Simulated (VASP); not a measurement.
Here is a VASP 6.6.1 calculation.

File INCAR:

```
SYSTEM = PtSe2
  PREC = Accurate
  ENCUT = 520
  EDIFF = 1E-8
  ISMEAR = 0
  SIGMA = 0.01
  LREAL = .False.
  LASPH = .True.
  NELM = 60
  ALGO = Normal
  ISIF = 2
  LWAVE = .False.
  LCHARG = .False.
  METAGGA = R2SCAN
  LMIXTAU = .True.
  LCALCEPS = .True.
```

Contents of KPOINTS:

```
regular mesh
0
Gamma
  6 6 4
  0 0 0
```

Contents of POSCAR:

```
PtSe2
1.0
    3.5795043541      0.0000000000      0.0000000000
   -1.7897521770      3.0999417036      0.0000000000
    0.0000000000      0.0000000000      5.8164888559
Pt Se
1 2
Direct
    0.0000000000      0.0000000000      0.0000000000
    0.3333333333      0.6666666667      0.2379399976
    0.6666666667      0.3333333333      0.7620600024
```

Potentials or basis: VASP PAW PBE potentials, release 64 (Pt, Se).

Run with:

```console
$ cat potpaw_PBE.64/Pt/POTCAR potpaw_PBE.64/Se/POTCAR > POTCAR
$ mpirun -np 1 vasp_std > vasp.out
```

(1) Estimate the electronic dielectric tensor (diagonal).

(2) What does it give for the Born charges (mean of the diagonal)?

(3) Predict the band gap on the k mesh.

Results:

(1) 17.59, 17.59, 10.23.

(2) Pt +1.71; Se -0.86 e.

(3) 0.87 eV (least direct gap 1.42 eV).

Caveat: the cell differs from its parent crystal (epitaxial xy strain -4.0%); spin-orbit coupling is left out, which moves the levels of the heavy elements.

Cost: the VASP run behind this (3 atoms in its input) needed 55 min of wall time on one MPI rank of Intel Xeon 6975P-C (Granite Rapids). The host was shared, so the time is rough.

Refining the calculation:

There is a warning in the output of the VASP run above:

```
One or more components of EFIELD_PEAD are too large for comfort. In
all probability, you are too near to the onset of Zener tunneling.
Possible SOLUTIONS:
) Choose a smaller electric field.
) Use a less dense grid of k-points.
```

The finite field is too strong for this gap and k mesh. Near the onset of Zener tunnelling the polarised state is no longer stable, and the response needn't be linear. A weaker field also needs a tight EDIFF, as the signal shrinks with it.

The run was repeated with this line in the INCAR, all else as before:

```
EFIELD_PEAD = 0.002 0.002 0.002
```

The warning no longer appears.

|  | first run | second run |
| --- | --- | --- |
| electronic dielectric constant, mean of the diagonal | 15.13 | 14.67 |
| largest Born charge in size, mean of the diagonal (e) | 1.71 | 1.59 |

With the change the largest Born charge falls by 0.12 e and the dielectric constant falls by 0.46 (3.0 %). The weaker field's signal is nearer the noise of the electronic convergence, so the difference is a guide to the uncertainty rather than a correction.

Both runs used VASP 6.6.1, the later one in a build with local bug fixes that don't change this comparison. The second took 74 min on one core of an Intel Xeon Platinum 8375C, on a shared host.
